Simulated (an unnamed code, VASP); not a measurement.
# Cross-check of Ta (Ta(100) film of 2 layers) between VASP and the unnamed code, part 2 of 2

Wanted: the spread between two codes on one cell, functional and k mesh. The cell is taken from a series of runs on this material, whose earlier steps may have relaxed, scaled, displaced or heated it; both programs get it as it stands. Other levels of theory on this material are compared in a session of their own.

VASP 6.6.1 and the unnamed code.

So far: Set-up; the unnamed code: zone-centre phonons, PBEsol.

**3. VASP: zone-centre phonons, PBEsol**

Level of this step: PBEsol; plane waves and PAW (Ta_pv) (VASP).

The same cell, functional, mesh and smearing now go to VASP, with its own data sets.

Lines of VASP's logs that name or quote its potential files are left out.

Contents of INCAR:

```
SYSTEM = Ta
PREC = Accurate
ENCUT = 500
EDIFF = 1E-08
NELM = 120
ISMEAR = 1
SIGMA = 0.2
LREAL = .FALSE.
ALGO = Normal
GGA = PS
NBANDS = 17
LASPH = .TRUE.
LORBIT = 11
LWAVE = .FALSE.
LCHARG = .FALSE.
ISIF = 2
LDIPOL = .TRUE.
IDIPOL = 3
DIPOL = 0.5 0.5 0.222
LVHAR = .TRUE.
IBRION = 8
GGA_COMPAT = .FALSE.
NELMDL = -8
KPAR = 2
```

Contents of POSCAR:

```
Ta
1.0
    2.6846159873      0.0000000000      0.0000000000
    0.0000000000      2.6846159873      0.0000000000
    0.0000000000      0.0000000000     28.4459017258
Ta
2
Direct
    0.0000000000      0.0000000000      0.1832942297
    0.5000000000      0.5000000000      0.2615853218
```

Contents of KPOINTS:

```
Automatic mesh
0
Gamma
6 6 1
0 0 0
```

PAW data sets: Ta_pv (PBE family, release 64).

On the command line:

```
$ mpirun -np 2 vasp_std
```

Numbers of over 12 decimals in the logs are rounded to 6 here.

Output:

```text
[banner, memory and clock lines left out]
running    2 mpi-ranks, on    1 nodes
 distrk:  each k-point on    1 cores,    2 groups
 distr:  one band on    1 cores,    1 groups

 POSCAR found type information on POSCAR Ta
 POSCAR found :  1 types and       2 ions
|                                                                             |
|               ----> ADVICE to this user running VASP <----                  |
|                                                                             |
|     You enforced a specific xc type in the INCAR file but a different       |
|     [... a line on the potential file left out ...]
|     I HOPE YOU KNOW WHAT YOU ARE DOING!                                     |
|                                                                             |

 LDA part: xc-table for (Slater+PW92), standard interpolation
 POSCAR, INCAR and KPOINTS ok, starting setup
 FFT: planning ... GRIDC
 FFT: planning ... GRID_SOFT
 FFT: planning ... GRID
 WAVECAR not read
 entering main loop
       N       E                     dE             d eps       ncg     rms          rms(c)
DAV:   1     0.119629659311E+03    0.11963E+03   -0.11738E+04   436   0.960E+02
DAV:   2    -0.185974961630E+02   -0.13823E+03   -0.13690E+03   478   0.230E+02
DAV:   3    -0.240827384264E+02   -0.54852E+01   -0.53683E+01   444   0.435E+01
DAV:   4    -0.241638123517E+02   -0.81074E-01   -0.80622E-01   438   0.595E+00
DAV:   5    -0.241667619179E+02   -0.29496E-02   -0.29487E-02   476   0.874E-01
DAV:   6    -0.241668800668E+02   -0.11815E-03   -0.11814E-03   462   0.130E-01
DAV:   7    -0.241668830774E+02   -0.30106E-05   -0.30103E-05   469   0.186E-02
DAV:   8    -0.241668831817E+02   -0.10428E-06   -0.10451E-06   478   0.324E-03    0.194E+01
DAV:   9    -0.225919380881E+02    0.15749E+01   -0.49921E+00   382   0.125E+01    0.927E+00
DAV:  10    -0.223616624185E+02    0.23028E+00   -0.76068E-01   411   0.667E+00    0.903E-01
DAV:  11    -0.223548920845E+02    0.67703E-02   -0.28915E-02   436   0.133E+00    0.340E-01
DAV:  12    -0.223529079265E+02    0.19842E-02   -0.68305E-03   433   0.439E-01    0.121E-01
DAV:  13    -0.223533462745E+02   -0.43835E-03   -0.52239E-04   374   0.115E-01    0.532E-02
DAV:  14    -0.223538271388E+02   -0.48086E-03   -0.48687E-04   385   0.895E-02    0.276E-02
[...]
DAV:  20    -0.223550090838E+02   -0.23564E-04   -0.17513E-06   375   0.270E-03    0.936E-04
DAV:  21    -0.223550287033E+02   -0.19619E-04   -0.10554E-06   376   0.375E-03    0.852E-04
DAV:  22    -0.223550327862E+02   -0.40829E-05   -0.12997E-07   389   0.246E-03    0.172E-04
DAV:  23    -0.223550358554E+02   -0.30692E-05   -0.10249E-07   292   0.828E-04    0.126E-04
DAV:  24    -0.223550366399E+02   -0.78454E-06   -0.29302E-08   276   0.396E-04    0.277E-05
DAV:  25    -0.223550367700E+02   -0.13003E-06   -0.26245E-09   276   0.205E-04    0.431E-05
DAV:  26    -0.223550368055E+02   -0.35574E-07   -0.89214E-10   235   0.145E-04    0.811E-06
DAV:  27    -0.223550368083E+02   -0.27203E-08   -0.67825E-11   209   0.678E-05
   1 F= -.22355037E+02 E0= -.22352052E+02  d E =-.895449E-02
 Linear response reoptimize wavefunctions to high precision
DAV:   1    -0.223550368092E+02   -0.94860E-09   -0.77020E-11   239   0.386E-05
DAV:   2    -0.223550368094E+02   -0.15643E-09    0.34207E-11   201   0.121E-05
DAV:   3    -0.223550368093E+02    0.65484E-10    0.42909E-11   206   0.520E-06
 Linear response DOF=           2
 Linear response progress:
  Degree of freedom:   1/  2
       N       E                     dE             d eps       ncg     rms          rms(c)
RMM:   1    -0.117526428837E+00   -0.11753E+00    0.13662E+01   573   0.253E+01
RMM:   2    -0.148375374594E+00   -0.30849E-01   -0.33695E-02   853   0.147E+00    0.148E-01
RMM:   3    -0.147284314999E+00    0.10911E-02   -0.41905E-03   905   0.363E-01    0.728E-02
RMM:   4    -0.146583606441E+00    0.70071E-03   -0.51282E-04  1014   0.148E-01    0.332E-02
RMM:   5    -0.146415329380E+00    0.16828E-03   -0.67445E-05  1051   0.454E-02    0.308E-02
RMM:   6    -0.146349591816E+00    0.65738E-04   -0.56111E-05   975   0.309E-02    0.156E-02
RMM:   7    -0.146303001271E+00    0.46591E-04   -0.41913E-06   985   0.129E-02    0.165E-03
RMM:   8    -0.146303315477E+00   -0.31421E-06    0.80020E-07  1116   0.459E-03    0.765E-04
RMM:   9    -0.146303773580E+00   -0.45810E-06    0.75556E-07  1052   0.162E-03    0.190E-04
RMM:  10    -0.146304123871E+00   -0.35029E-06   -0.84380E-07  1094   0.875E-04    0.111E-04
RMM:  11    -0.146304619168E+00   -0.49530E-06   -0.64596E-07  1061   0.610E-04    0.267E-05
RMM:  12    -0.146304716596E+00   -0.97428E-07   -0.36990E-07  1108   0.463E-04    0.110E-05
RMM:  13    -0.146304769110E+00   -0.52514E-07   -0.11285E-07  1088   0.389E-04    0.468E-06
RMM:  14    -0.146304804671E+00   -0.35562E-07   -0.77507E-08  1121   0.347E-04    0.308E-06
RMM:  15    -0.146304816190E+00   -0.11519E-07   -0.55976E-08  1133   0.322E-04    0.158E-06
RMM:  16    -0.146304833185E+00   -0.16994E-07   -0.45057E-08  1029   0.306E-04    0.792E-07
RMM:  17    -0.146304838264E+00   -0.50796E-08   -0.33709E-08   972   0.294E-04    0.525E-07
 first order change of Fermi-energy  -0.21397E-02
 force on displaced ion       1 direction 1 :  -1.242   0.000   0.004
 Linear response progress:
  Degree of freedom:   2/  2
       N       E                     dE             d eps       ncg     rms          rms(c)
RMM:   1    -0.302992187997E+00   -0.30299E+00    0.12015E+01   372   0.244E+01
RMM:   2    -0.369622916587E+00   -0.66631E-01   -0.74619E-02   596   0.207E+00    0.132E+00
RMM:   3    -0.168961391967E+01   -0.13200E+01   -0.11900E+00   756   0.387E+00    0.562E+00
RMM:   4    -0.261595287302E+00    0.14280E+01   -0.53478E-01   717   0.293E+00    0.238E-01
RMM:   5    -0.264038614179E+00   -0.24433E-02   -0.36366E-02   612   0.662E-01    0.103E-01
RMM:   6    -0.264469132287E+00   -0.43052E-03   -0.18069E-03   616   0.173E-01    0.717E-02
RMM:   7    -0.264700381506E+00   -0.23125E-03   -0.21518E-04   565   0.827E-02    0.225E-02
RMM:   8    -0.264843666137E+00   -0.14328E-03   -0.51467E-05   647   0.324E-02    0.114E-02
RMM:   9    -0.265009221606E+00   -0.16556E-03   -0.18468E-05   608   0.197E-02    0.476E-03
RMM:  10    -0.265089019457E+00   -0.79798E-04   -0.70164E-06   589   0.102E-02    0.320E-03
RMM:  11    -0.265140527600E+00   -0.51508E-04   -0.41892E-06   593   0.757E-03    0.199E-03
RMM:  12    -0.265159855898E+00   -0.19328E-04   -0.25687E-06   633   0.416E-03    0.983E-04
RMM:  13    -0.265150278833E+00    0.95771E-05   -0.41036E-06   638   0.353E-03    0.517E-04
RMM:  14    -0.265145259254E+00    0.50196E-05   -0.69717E-08   643   0.140E-03    0.456E-04
[...]
RMM:  19    -0.265135031153E+00   -0.44727E-06    0.83413E-08   666   0.319E-04    0.274E-05
RMM:  20    -0.265135743501E+00   -0.71235E-06    0.17715E-08   655   0.281E-04    0.258E-05
RMM:  21    -0.265136533751E+00   -0.79025E-06    0.36370E-09   639   0.269E-04    0.197E-05
RMM:  22    -0.265137280124E+00   -0.74637E-06   -0.14678E-08   696   0.251E-04    0.111E-05
RMM:  23    -0.265137633283E+00   -0.35316E-06   -0.41710E-08   690   0.239E-04    0.395E-06
RMM:  24    -0.265137809880E+00   -0.17660E-06   -0.36319E-08   679   0.238E-04    0.103E-06
RMM:  25    -0.265137833507E+00   -0.23627E-07   -0.38112E-08   675   0.233E-04    0.545E-07
RMM:  26    -0.265137838585E+00   -0.50788E-08   -0.45990E-08   558   0.231E-04    0.589E-07
 first order change of Fermi-energy   0.82313E+00
 force on displaced ion       1 direction 3 :   0.000   0.000  -4.999
 Linear response finished
```

OUTCAR, selected parts (step 3):

```text
ion  position               nearest neighbor table
   1  0.000  0.000  0.183-   2 2.93   2 2.93   2 2.93   2 2.93
   2  0.500  0.500  0.262-   1 2.93   1 2.93   1 2.93   1 2.93

  LATTYP: Found a simple tetragonal cell.
 ALAT       =     2.6846159873
 C/A-ratio  =    10.5958922469

 Subroutine GETGRP returns: Found 16 space group operations
 (whereof  8 operations were pure point group operations)

The static configuration has the point symmetry C_4v.
 The point group associated with its full space group is D_4h.

 Found     10 irreducible k-points:

   k-points           NKPTS =     10   k-points in BZ     NKDIM =     10   number of bands    NBANDS=     17

   dimension x,y,z NGX =    20 NGY =   20 NGZ =  210
   dimension x,y,z NGXF=    40 NGYF=   40 NGZF=  420

   ENCUT  =  500.0 eV  36.75 Ry    6.06 a.u.   4.89  4.89 51.86*2*pi/ulx,y,z

   NELECT =      22.0000    total number of electrons

 k-points in reciprocal lattice and weights: Automatic mesh
   0.00000000  0.00000000  0.00000000       0.028
   0.16666667  0.00000000  0.00000000       0.111
   0.33333333  0.00000000  0.00000000       0.111
   0.50000000  0.00000000  0.00000000       0.056
   0.16666667  0.16666667  0.00000000       0.111
   0.33333333  0.16666667  0.00000000       0.222
   0.50000000  0.16666667  0.00000000       0.111
   0.33333333  0.33333333  0.00000000       0.111
   0.50000000  0.33333333  0.00000000       0.111
   0.50000000  0.50000000  0.00000000       0.028

 dipolmoment           0.000000      0.000000      0.000000 electrons x Angstroem

 average (electrostatic) potential at core
       1 -44.9189       2 -44.9189

  Total       -0.0615394     -0.0615394      0.8503736      0.0000000      0.0000000      0.0000000
  in kB       -0.4809279     -0.4809279      6.6456322      0.0000000      0.0000000      0.0000000
  external PRESSURE =       1.8945921 kB  Pullay stress =       0.0000000 kB

  energy-cutoff  :      500.00
  volume of cell :      205.01
      direct lattice vectors                 reciprocal lattice vectors
     2.684615987  0.000000000  0.000000000     0.372492753  0.000000000  0.000000000
     0.000000000  2.684615987  0.000000000     0.000000000  0.372492753  0.000000000
     0.000000000  0.000000000 28.445901726     0.000000000  0.000000000  0.035154449

 POSITION                                       TOTAL-FORCE (eV/Angst)
 -----------------------------------------------------------------------------------
      0.00000      0.00000      5.21397         0.000000      0.000000     -0.387204
      1.34231      1.34231      7.44103         0.000000      0.000000      0.387204
 -----------------------------------------------------------------------------------
    total drift:                                0.000000      0.000000      0.000028

 Eigenvectors and eigenvalues of the dynamical matrix
 ----------------------------------------------------

   1 f  =    3.674688 THz    23.088743 2PiTHz  122.574384 cm-1    15.197280 meV
             X         Y         Z           dx          dy          dz
      0.000000  0.000000  5.213970    -0.000000    0.000000    0.707107
      1.342308  1.342308  7.441030     0.000000   -0.000000   -0.707107

   2 f  =    1.831932 THz    11.510368 2PiTHz   61.106673 cm-1     7.576258 meV
             X         Y         Z           dx          dy          dz
      0.000000  0.000000  5.213970     0.707107   -0.000000   -0.000000
      1.342308  1.342308  7.441030    -0.707107    0.000000   -0.000000

   3 f  =    1.831932 THz    11.510368 2PiTHz   61.106673 cm-1     7.576258 meV
             X         Y         Z           dx          dy          dz
      0.000000  0.000000  5.213970    -0.000000   -0.707107   -0.000000
      1.342308  1.342308  7.441030     0.000000    0.707107   -0.000000

   4 f  =    0.000000 THz     0.000000 2PiTHz    0.000001 cm-1     0.000000 meV
             X         Y         Z           dx          dy          dz
      0.000000  0.000000  5.213970    -0.013133   -0.106972    0.698845
      1.342308  1.342308  7.441030    -0.013133   -0.106972    0.698845

   5 f  =    0.000000 THz     0.000000 2PiTHz    0.000001 cm-1     0.000000 meV
             X         Y         Z           dx          dy          dz
      0.000000  0.000000  5.213970    -0.329246   -0.617618   -0.100726
      1.342308  1.342308  7.441030    -0.329246   -0.617618   -0.100726

   6 f  =    0.000000 THz     0.000000 2PiTHz    0.000000 cm-1     0.000000 meV
             X         Y         Z           dx          dy          dz
      0.000000  0.000000  5.213970     0.625640   -0.327270   -0.038337
      1.342308  1.342308  7.441030     0.625640   -0.327270   -0.038337

 ELASTIC MODULI CONTR FROM IONIC RELAXATION (kBar)
 Direction    XX          YY          ZZ          XY          YZ          ZX
 --------------------------------------------------------------------------------
 XX        -206.0583   -206.0583   -130.5386      0.0000     -0.0000     -0.0000
 YY        -206.0583   -206.0583   -130.5386      0.0000     -0.0000     -0.0000
 ZZ        -130.5386   -130.5386    -82.6966      0.0000     -0.0000     -0.0000
 XY           0.0000      0.0000      0.0000      0.0000      0.0000      0.0000
 YZ          -0.0000     -0.0000     -0.0000      0.0000   -110.6089     -0.0000
 ZX          -0.0000     -0.0000     -0.0000      0.0000     -0.0000     -8.0004
 --------------------------------------------------------------------------------

 vacuum level on the upper side and lower side of the slab         1.938         1.938
```

**4. Side by side**

Known differences besides the potentials themselves: the unnamed code cuts the interaction across the vacuum, VASP repeats the sheet with a dipole correction; VASP's run holds the zone centre alone; the data sets hold 26 valence electrons in the unnamed code (on its PAW soft_1 files) and 22 in VASP; the cutoff is 420 eV in the unnamed code and 500 eV in VASP; the unnamed code makes its cores anew for this functional, VASP keeps those of its PBE data sets. Total energies have different zeros and are not compared.

Both answers:

| quantity | unnamed code | VASP | difference |
| --- | --- | --- | --- |
| optical mode 1 to 2 (cm⁻¹) | 61.2 | 61.1 | +0.22 % |
| optical mode 3 (cm⁻¹) | 120.4 | 122.6 | -1.75 % |

Modes are paired by rising frequency, not by their patterns, so a pair may set unlike modes beside each other; they are those without the splitting of longitudinal modes. With vacuum in the cell, a pressure given here is an average over mostly empty space and none of the material.

**5. Outcome**

| Quantity | Value |
| --- | --- |
| r.m.s. difference of the optical zone-centre modes, each program's sorted by frequency (zone-centre phonons, PBEsol) | 1.2 cm⁻¹ |
| difference in optical mode 3 (zone-centre phonons, PBEsol) | -1.7 % |

What this shows: The r.m.s. difference of the optical zone-centre modes, each program's sorted by frequency is 1.2 cm⁻¹ (zone-centre phonons, PBEsol). The data sets hold unlike numbers of valence electrons (26 in the unnamed code and 22 in VASP), so part of the differences comes from the potentials. Among the rows given in per cent, the largest difference of the zone-centre phonons, PBEsol pair is in optical mode 3, -1.7 %. 6 further runs of this series are not shown here. How closely two codes agree says nothing of how well the functional describes the real material.

**Rerun: the dipole correction in a response run**

The input of VASP's phonon run in step 3 combines linear response (IBRION = 8) with the dipole correction (LDIPOL). VASP doesn't warn of that, but in this version the combination can spoil the modes that move atoms along the normal.

The rerun leaves the dipole correction out. Changes to INCAR:

```diff
-LDIPOL = .TRUE.
-IDIPOL = 3
-DIPOL = 0.5 0.5 0.222
-LVHAR = .TRUE.
```

The runs side by side:

| run | LDIPOL |
| --- | --- |
| first run | on |
| rerun | off |
| finite displacements | on |

The modes in cm⁻¹, with imaginary ones negative and each column sorted, so that a row need not be the same vibration throughout:

| no. | first run | rerun | finite displacements | unnamed code, unchanged |
| --- | --- | --- | --- | --- |
| 1 | 0.0 | 0.0 | 0.0 | 0.0 |
| 2 | 0.0 | 0.0 | 0.0 | 0.0 |
| 3 | 0.0 | 0.0 | 0.0 | 0.0 |
| 4 | 61.1 | 61.1 | 61.3 | 61.2 |
| 5 | 61.1 | 61.1 | 61.3 | 61.2 |
| 6 | 122.6 | 121.5 | 122.0 | 120.4 |

Finite displacements (IBRION = 6) are an independent check, and do work with the dipole correction. Row by row, the rerun and that check differ by at most 0.6 cm⁻¹. The first run was on 2 MPI ranks of Intel Xeon Platinum 8488C (Sapphire Rapids), shared host. The new runs used another build of VASP 6.6.1, on 2 MPI ranks of AMD EPYC (Zen 4) in a virtual machine, shared host.

Row by row, the first run and the rerun differ by at most 1.2 cm⁻¹. Row by row, the rerun and the unnamed code differ by at most 1.1 cm⁻¹. The other numbers above are still those of the first settings.

[Lines on the potential files, build, host, timing and source positions are cut from VASP's logs without a mark.]

[Logs are printed without paths, hosts, clocks, repeated set-up lines and the standing remarks that a program may print on its own settings, such as how far it seeks lower states.]

[Hosts, paths, dates, database ids (printed as entryN), source tags and the programs' standing remarks are cut or masked in the printed files.]
